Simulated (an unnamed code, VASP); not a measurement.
# Mo (111) in two plane-wave programs, part 2 of 2

Wanted: the spread between two codes on one cell, functional and k mesh. The cell is taken from a series of runs on this material, whose earlier steps may have relaxed, scaled, displaced or heated it; both programs get it as it stands.

VASP 6.6.1 and the unnamed code.

So far: Set-up; the unnamed code: single point, r2SCAN.

### 3. VASP: single point, r2SCAN

Level of this step: r2SCAN; plane waves and PAW (Mo_sv) (VASP).

The same cell, functional, mesh and smearing now go to VASP, with its own data sets.

Lines of VASP's logs that name or quote its potential files are left out.

Contents of INCAR:

```
SYSTEM = Mo
PREC = Accurate
ENCUT = 440
EDIFF = 1E-06
NELM = 300
ISMEAR = -1
SIGMA = 0.1
LREAL = .FALSE.
ALGO = Normal
METAGGA = R2SCAN
LASPH = .TRUE.
NBANDS = 95
LORBIT = 11
LWAVE = .FALSE.
LCHARG = .FALSE.
ISIF = 2
LDIPOL = .TRUE.
IDIPOL = 3
DIPOL = 0.5 0.5 0.5
LVHAR = .TRUE.
GGA_COMPAT = .FALSE.
NELMDL = -8
LMIXTAU = .TRUE.
KPAR = 2
AMIX = 0.1
BMIX = 1E-04
```

Contents of POSCAR:

```
Mo
1.0
    4.4547727215      0.0000000000      0.0000000000
    2.2273863607      3.8579463449      0.0000000000
    0.0000000000      0.0000000000     27.0932667397
Mo
11
Direct
    0.6666666666      0.6666666667      0.3321858559
    1.0000000000      0.0000000001      0.3657486847
    0.3333333333      0.3333333334      0.3993115135
    0.6666666666      0.6666666667      0.4328743423
    1.0000000000      0.0000000001      0.4664371712
    0.3333333333      0.3333333334      0.5000000000
    0.6666666666      0.6666666667      0.5335628288
    1.0000000000      0.0000000001      0.5671256577
    0.3333333333      0.3333333334      0.6006884865
    0.6666666666      0.6666666667      0.6342513153
    1.0000000000      0.0000000001      0.6678141441
```

Contents of KPOINTS:

```
Automatic mesh
0
Gamma
11 11 1
0 0 0
```

The projector-augmented-wave data sets are Mo_sv (PBE family, release 64).

On the command line:

```console
mpirun -np 2 vasp_std
```

Numbers of over 12 decimals in the logs are rounded to 6 here.

Output:

```text
[banner, memory and clock lines left out]
running    2 mpi-ranks, on    1 nodes
 distrk:  each k-point on    1 cores,    2 groups
 distr:  one band on    1 cores,    1 groups

 POSCAR found type information on POSCAR Mo
 POSCAR found :  1 types and      11 ions
|                                                                             |
|               ----> ADVICE to this user running VASP <----                  |
|                                                                             |
|     You enforced a specific xc type in the INCAR file but a different       |
|     [... a line on the potential file left out ...]
|     I HOPE YOU KNOW WHAT YOU ARE DOING!                                     |
|                                                                             |

 LDA part: xc-table for (None), standard interpolation
 POSCAR, INCAR and KPOINTS ok, starting setup
 FFT: planning ... GRIDC
 FFT: planning ... GRID_SOFT
 FFT: planning ... GRID
 WAVECAR not read
 entering main loop
       N       E                     dE             d eps       ncg     rms          rms(c)
DAV:   1     0.132642266786E+04    0.13264E+04   -0.94401E+04  3960   0.133E+03
DAV:   2    -0.293715640260E+03   -0.16201E+04   -0.15743E+04  3469   0.439E+02
DAV:   3    -0.350387458399E+03   -0.56672E+02   -0.54540E+02  4076   0.706E+01
DAV:   4    -0.352269279269E+03   -0.18818E+01   -0.18405E+01  3944   0.986E+00
DAV:   5    -0.352348702417E+03   -0.79423E-01   -0.78761E-01  4144   0.166E+00
DAV:   6    -0.352351843310E+03   -0.31409E-02   -0.31249E-02  4000   0.286E-01
DAV:   7    -0.352351977346E+03   -0.13404E-03   -0.13373E-03  3752   0.553E-02
DAV:   8    -0.352351983079E+03   -0.57330E-05   -0.57261E-05  3576   0.109E-02    0.530E+01
DAV:   9    -0.311860035430E+03    0.40492E+02   -0.62733E+01  4065   0.279E+01    0.402E+01
DAV:  10    -0.308771088002E+03    0.30889E+01   -0.13494E+02  4353   0.421E+01    0.421E+01
DAV:  11    -0.281905391149E+03    0.26866E+02   -0.16322E+02  4101   0.318E+01    0.158E+01
DAV:  12    -0.277642728681E+03    0.42627E+01   -0.14624E+01  4064   0.106E+01    0.915E+00
DAV:  13    -0.277866454260E+03   -0.22373E+00   -0.10533E+00  4185   0.273E+00    0.757E+00
DAV:  14    -0.278530735365E+03   -0.66428E+00   -0.21812E-01  4072   0.154E+00    0.670E+00
[...]
DAV:  24    -0.279315589100E+03   -0.47283E-03   -0.20023E-04  3448   0.544E-02    0.543E-02
DAV:  25    -0.279316000449E+03   -0.41135E-03   -0.46632E-04  3456   0.787E-02    0.332E-02
DAV:  26    -0.279315955727E+03    0.44723E-04   -0.95165E-05  4072   0.447E-02    0.140E-02
DAV:  27    -0.279315981956E+03   -0.26229E-04   -0.22633E-05  3272   0.222E-02    0.729E-03
DAV:  28    -0.279315989160E+03   -0.72043E-05   -0.14426E-05  3648   0.160E-02    0.347E-03
DAV:  29    -0.279315991630E+03   -0.24698E-05   -0.27759E-06  2384   0.540E-03    0.211E-03
DAV:  30    -0.279315990534E+03    0.10962E-05   -0.10238E-06  2128   0.454E-03    0.108E-03
DAV:  31    -0.279315991321E+03   -0.78697E-06   -0.68395E-07  2248   0.331E-03
   1 F= -.27931599E+03 E0= -.27915945E+03  d E =-.313086E+00
```

From OUTCAR (step 3):

```text
ion  position               nearest neighbor table
   1  0.667  0.667  0.332-   4 2.73   2 2.73   2 2.73   2 2.73   3 3.15   3 3.15   3 3.15
   2  0.000  0.000  0.366-   3 2.73   1 2.73   1 2.73   3 2.73   3 2.73   1 2.73   5 2.73   4 3.15
                             4 3.15   4 3.15
   3  0.333  0.333  0.399-   2 2.73   4 2.73   4 2.73   2 2.73   4 2.73   2 2.73   6 2.73   1 3.15
                             1 3.15   1 3.15   5 3.15   5 3.15   5 3.15
   4  0.667  0.667  0.433-   1 2.73   3 2.73   3 2.73   3 2.73   5 2.73   5 2.73   7 2.73   5 2.73
                             2 3.15   2 3.15   2 3.15   6 3.15   6 3.15   6 3.15
   5  0.000  0.000  0.466-   6 2.73   6 2.73   6 2.73   4 2.73   4 2.73   2 2.73   8 2.73   4 2.73
                             7 3.15   7 3.15   7 3.15   3 3.15   3 3.15   3 3.15
   6  0.333  0.333  0.500-   5 2.73   7 2.73   7 2.73   5 2.73   7 2.73   5 2.73   3 2.73   9 2.73
                             8 3.15   4 3.15   4 3.15   8 3.15   4 3.15   8 3.15
   7  0.667  0.667  0.534-   6 2.73   6 2.73   6 2.73   8 2.73   8 2.73   4 2.73  10 2.73   8 2.73
                             5 3.15   5 3.15   5 3.15   9 3.15   9 3.15   9 3.15
   8  0.000  0.000  0.567-  11 2.73   9 2.73   9 2.73   9 2.73   7 2.73   7 2.73   5 2.73   7 2.73
                            10 3.15  10 3.15  10 3.15   6 3.15   6 3.15   6 3.15
   9  0.333  0.333  0.601-   8 2.73  10 2.73  10 2.73   8 2.73  10 2.73   8 2.73   6 2.73  11 3.15
                            11 3.15  11 3.15   7 3.15   7 3.15   7 3.15
  10  0.667  0.667  0.634-   9 2.73  11 2.73  11 2.73   9 2.73   9 2.73  11 2.73   7 2.73   8 3.15
                             8 3.15   8 3.15
  11  0.000  0.000  0.668-   8 2.73  10 2.73  10 2.73  10 2.73   9 3.15   9 3.15   9 3.15

  LATTYP: Found a hexagonal cell.
 ALAT       =     4.4547727215
 C/A-ratio  =     6.0818516305

 Subroutine GETGRP returns: Found 12 space group operations
 (whereof  6 operations were pure point group operations)

The static configuration has the point symmetry C_3v.
 The point group associated with its full space group is D_3d.

 Found     16 irreducible k-points:

   k-points           NKPTS =     16   k-points in BZ     NKDIM =     16   number of bands    NBANDS=     95

   dimension x,y,z NGX =    30 NGY =   30 NGZ =  192
   dimension x,y,z NGXF=    60 NGYF=   60 NGZF=  384

   ENCUT  =  440.0 eV  32.34 Ry    5.69 a.u.   7.62  7.62 46.34*2*pi/ulx,y,z

   NELECT =     154.0000    total number of electrons

 k-points in reciprocal lattice and weights: Automatic mesh
   0.00000000  0.00000000  0.00000000       0.008
   0.09090909 -0.00000000  0.00000000       0.050
   0.18181818 -0.00000000  0.00000000       0.050
   0.27272727 -0.00000000  0.00000000       0.050
   0.36363636 -0.00000000  0.00000000       0.050
   0.45454545 -0.00000000  0.00000000       0.050
   0.18181818  0.09090909  0.00000000       0.050
   0.27272727  0.09090909  0.00000000       0.099
   0.36363636  0.09090909  0.00000000       0.099
[...]
-0.45454545  0.27272727  0.00000000       0.050
  -0.36363636  0.27272727  0.00000000       0.050

 dipolmoment           0.000000      0.000000      0.000000 electrons x Angstroem

 average (electrostatic) potential at core
       1 -84.3913       2 -84.4238       3 -84.6577       4 -84.5986       5 -84.6485
       6 -84.5187       7 -84.6485       8 -84.5986       9 -84.6577      10 -84.4238
      11 -84.3913

 E-fermi :   2.3250

 k-point     1 :       0.0000    0.0000    0.0000
  band No.  band energies     occupation
    ...
     73       0.9670      2.00000
     74       1.0258      2.00000
     75       1.0258      2.00000
     76       1.3191      1.99991
     77       1.7748      1.99188
     78       2.5361      0.21610
     79       2.8000      0.01715
     80       3.6778      0.00000
     81       3.6778      0.00000
     82       3.7024      0.00000
    ...

 k-point     2 :       0.0909   -0.0000    0.0000
  band No.  band energies     occupation
    ...
     73       1.0446      1.99999
     74       1.1259      1.99999
     75       1.1283      1.99999
     76       1.3385      1.99990
     77       1.8196      1.98732
     78       2.5620      0.17108
     79       2.8039      0.01650
     80       3.5841      0.00001
     81       3.6138      0.00001
     82       3.6669      0.00000
    ...

 k-point     3 :       0.1818   -0.0000    0.0000
  band No.  band energies     occupation
    ...
     73       1.2430      1.99996
     74       1.3890      1.99983
     75       1.4305      1.99974
     76       1.6132      1.99838
     77       1.9842      1.93590
     78       2.6481      0.07609
     79       2.7655      0.02415
     80       3.1503      0.00052
     81       3.4096      0.00004
     82       3.5564      0.00001
    ...

  Total      -12.5187894    -12.5187894     -9.4964765      0.0000000      0.0000000      0.0000000
  in kB      -43.0754484    -43.0754484    -32.6760817      0.0000000      0.0000000      0.0000000
  external PRESSURE =     -39.6089928 kB  Pullay stress =       0.0000000 kB

  energy-cutoff  :      440.00
  volume of cell :      465.63
      direct lattice vectors                 reciprocal lattice vectors
     4.454772722  0.000000000  0.000000000     0.224478343 -0.129602632  0.000000000
     2.227386361  3.857946345  0.000000000     0.000000000  0.259205264  0.000000000
     0.000000000  0.000000000 27.093266740     0.000000000  0.000000000  0.036909540

 POSITION                                       TOTAL-FORCE (eV/Angst)
 -----------------------------------------------------------------------------------
      4.45477      2.57196      9.00000        -0.000000     -0.000000      2.201788
      0.00000      0.00000      9.90933        -0.000000     -0.000000      0.041327
      2.22739      1.28598     10.81865        -0.000000      0.000000     -1.135373
      4.45477      2.57196     11.72798        -0.000000      0.000000     -1.200627
      0.00000      0.00000     12.63731        -0.000000     -0.000000     -0.325130
      2.22739      1.28598     13.54663         0.000000     -0.000000      0.000000
      4.45477      2.57196     14.45596         0.000000      0.000000      0.325130
      0.00000      0.00000     15.36529         0.000000     -0.000000      1.200627
      2.22739      1.28598     16.27461         0.000000     -0.000000      1.135373
      4.45477      2.57196     17.18394         0.000000      0.000000     -0.041327
      0.00000      0.00000     18.09327         0.000000      0.000000     -2.201788
 -----------------------------------------------------------------------------------
    total drift:                                0.000001     -0.000004      0.000001

  FREE ENERGIE OF THE ION-ELECTRON SYSTEM (eV)
  ---------------------------------------------------
  free  energy   TOTEN  =      -279.3159913205 eV

  energy  without entropy=     -279.0029056717  energy(sigma->0) =     -279.15944850

 vacuum level on the upper side and lower side of the slab         6.018         6.018

 total charge
# of ion       s       p       d       tot
------------------------------------------
    1        2.330   6.053   3.910  12.293
    2        2.383   6.164   3.855  12.402
    3        2.363   6.182   3.832  12.376
    4        2.372   6.210   3.872  12.455
    5        2.378   6.216   3.861  12.455
    6        2.373   6.217   3.883  12.473
    7        2.378   6.216   3.861  12.455
    8        2.372   6.210   3.872  12.455
    9        2.363   6.182   3.832  12.376
   10        2.383   6.164   3.855  12.402
   11        2.330   6.053   3.910  12.293
--------------------------------------------------
tot         26.025  67.869  42.542 136.436

[... 3 further parts left out ...]
```

### 4. Side by side

Known differences besides the potentials themselves: VASP keeps PBE cores, the unnamed code makes them for the functional; the cutoff is 500 eV in the unnamed code and 440 eV in VASP. Total energies have different zeros and are not compared.

Both answers:

| quantity | unnamed code | VASP | difference |
| --- | --- | --- | --- |
| work function, lower of the two faces (eV) | 3.69 | 3.69 | 0.00 |
| work function, higher of the two faces (eV) | 3.69 | 3.69 | 0.00 |

Where the cell holds vacuum, a pressure given here is an average over it and none of the material.

### 5. Results

| Property | Result |
| --- | --- |
| difference in work function, higher of the two faces (single point, r2SCAN) | 7.2e-4 eV |

The difference in work function, higher of the two faces is 7.2e-4 eV (single point, r2SCAN). VASP runs on this material, other cells and data sets included, that failed, at least at their first try: single point, r2SCAN (not converged). How closely two codes agree says nothing of how well the functional describes the real material.

[Lines on the potential files, build, host, timing and source positions are cut from VASP's logs without a mark.]

[Logs are printed without paths, hosts, clocks, repeated set-up lines and the standing remarks that a program may print on its own settings, such as how far it seeks lower states.]

[Hosts, paths, dates, database ids (printed as entryN), source tags and the programs' standing remarks are cut or masked in the printed files.]

[VASP runs that did not converge can be left out without a line of their own.]
